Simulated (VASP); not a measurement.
Set up this calculation in VASP 6.6.1, as the native input.

```
Task                   : relaxation of cell and atoms
Functional             : LDA
Potentials or basis    : VASP PAW LDA potentials, release 64 (I)
Cutoff                 : 600 eV
k mesh                 : 9 × 9 × 12
Occupations            : fermi-dirac, width 0.05 eV
Spin                   : no spin polarisation
Target pressure        : 290 GPa
Dipole correction      : no
Further INCAR settings : ALGO = Normal; EDIFF = 1e-06; IBRION = 2; EDIFFG = -0.005; NSW = 32; ISIF = 3
```

The structure of I lies in POSCAR:

```
I
1.0
    4.2344876389      0.0000000000      0.0000000000
   -2.1172438194      3.6671738673      0.0000000000
    0.0000000000      0.0000000000      2.4781436714
I
3
Direct
    0.0000000000      0.0000000000      0.0000000000
    0.3333333333      0.6666666667      0.5000000000
    0.6666666667      0.3333333333      0.5000000000
```

These files were run (other wordings do the same):

INCAR

```
SYSTEM = I
  PREC = Accurate
  ENCUT = 600
  EDIFF = 1E-6
  ISMEAR = -1
  SIGMA = 0.05
  LREAL = .FALSE.
  LASPH = .TRUE.
  NELM = 60
  ALGO = Normal
  ISIF = 3
  LWAVE = .FALSE.
  LCHARG = .FALSE.
  IBRION = 2
  NSW = 32
  EDIFFG = -0.005
  PSTRESS = 2900.0
```

KPOINTS

```
regular mesh
0
G
  9 9 12
  0 0 0
```

Potentials or basis: VASP PAW LDA potentials, release 64 (I).

The run is started by

```sh
$ cat potpaw_LDA.64/I/POTCAR > POTCAR
$ mpirun -np 1 vasp_std > vasp.out
```

It gave:

```
Relaxed volume                                             : 12.84 Å³/atom
Relaxed cell                                               : a = 4.236 Å, b = 4.236 Å, c = 2.479 Å, α = 90.00°, β = 90.00°, γ = 120.00°
Space group after relaxing (to 0.1 Å)                      : P6/mmm (No. 191)
Energy change on relaxing (the run minimises the enthalpy) : -22.9 meV/atom
Ionic steps                                                : 3
Pressure after relaxing                                    : 290.0 GPa
```

Caveat: the cell is relaxed towards a set pressure, so the run minimises the enthalpy, not the energy; the highest band isn't always empty, so the run may have too few bands.

Wall time 32 s on 1 thread of Intel(R) Xeon(R) 6975P-C (Granite Rapids), with other jobs on the host, peak memory 0.18 GiB.

Checking the settings:

There is a warning in the output of the VASP run above:

```
Your highest band is occupied at some k-points! Unless you are
performing a calculation for an insulator or semiconductor, without
unoccupied bands, you have included TOO FEW BANDS!! Please increase
the parameter NBANDS in file INCAR to ensure that the highest band
is unoccupied at all k-points. It is always recommended to include
a few unoccupied bands to accelerate the convergence of
molecular-dynamics runs (even for insulators or semiconductors),
since the presence of unoccupied bands improves wavefunction
prediction and helps to suppress 'band-crossings'.
```

With 14 bands the highest one wasn't always empty. A run without an empty band can't tell whether further states should be occupied, and if they should, its results are off.

The run was repeated with this line in the INCAR, and nothing else changed:

```
NBANDS = 20
```

The warning no longer appears.

|  | first run | second run |
| --- | --- | --- |
| relaxed volume per atom (Å³) | 12.84 | 12.84 |
| relaxed length of the first cell vector (Å) | 4.236 | 4.236 |
| relaxed length of the third cell vector (Å) | 2.479 | 2.479 |

Here the values hardly move, which could only be known by checking.

Both runs used VASP 6.6.1, the later one in a build with local bug fixes. The second took 38 s on one core of an Intel Xeon 6975P-C, on a shared host.
